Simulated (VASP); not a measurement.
Runs of VASP 6.6.1 on Mg2B. The structure is that of space group I4/mmm (No. 139), or close to it. The cells are those of the table. 

```tsv
task	potentials or basis	cell	k mesh	cutoff (eV)	second run	gap on the mesh (eV)	pressure (GPa)	largest force (eV/Å)
single point	VASP PAW PBE potentials, release 64 (Mg, B)	a = 5.829 Å, angles 150.8, 150.8, 41.8°, 3 atoms	18 × 18 × 18	520	-	none	-0.2	-
single point	VASP PAW PBE potentials, release 64 (Mg, B)	a = 4.572 Å, angles 135.7, 135.7, 64.4°, 3 atoms	6 × 6 × 6	520	-	none	0.0	0.01
single point	VASP PAW PBE potentials, release 64 (Mg_sv, B)	a = 4.148 Å, angles 125.0, 125.0, 81.5°, 3 atoms	6 × 6 × 6	600	valence_matched	none	(a)	(b)
single point	VASP PAW PBE potentials, release 64 (Mg, B)	a = 4.148 Å, angles 125.0, 125.0, 81.5°, 3 atoms	6 × 6 × 6	520	-	none	15.8	27.43
relaxation of cell and atoms	VASP PAW PBE potentials, release 64 (Mg, B)	relaxed from a = 4.148 Å, angles 125.0, 125.0, 81.5°, 3 atoms	6 × 6 × 6	600	-	none	-0.1	-
```

Alike in all rows: level PBE; no spin polarisation; smearing gaussian 0.1 eV.

**Question.** Fill in the values left out.

**Answer.** (a) 92.5; (b) 84.83.

Caveats: some runs use coarse meshes; forces of over 1 eV/Å act on the atoms, so gaps and moduli don't describe the material at rest (some runs); the cutoff is under 1.25 times the usual one of these potentials, so pressure, stress and relaxed cells hold a basis-set (Pulay) error (some runs).

A gap of «none» marks levels without a gap at the run's occupations.

The runs don't all hold the same shells in valence.

Refining the calculation:

A setting needs another look in one of the VASP runs behind these results (Mg2B, PBE, 6×6×6 mesh, Mg_sv). ENCUT = 600 eV leaves little margin over the default cutoff (ENMAX) of the Mg_sv potential. An incomplete basis shows most in the stress, where it acts as a false pressure (Pulay stress), and so also in a relaxed cell. The usual choice for stresses is about 1.3 times the largest ENMAX.

So the calculation was run again with this line in the INCAR, all else as before:

```
ENCUT = 650
```

|  | first run | second run |
| --- | --- | --- |
| pressure (GPa) | 92.50 | 92.15 |
| largest force on an atom (eV/Å) | 84.831 | 84.808 |

With the change the pressure falls by 0.35 GPa. As far as this setting goes, the second run's values are the better ones. The other settings and the input cell are as before, and weren't tested.

Both runs used VASP 6.6.1, the later one in a build with local bug fixes that don't change this comparison. The second took 32 s on one core of an Intel Xeon Platinum 8259CL, on a shared host.

The runs were launched with `mpirun -np 1 vasp_std > vasp.out`.
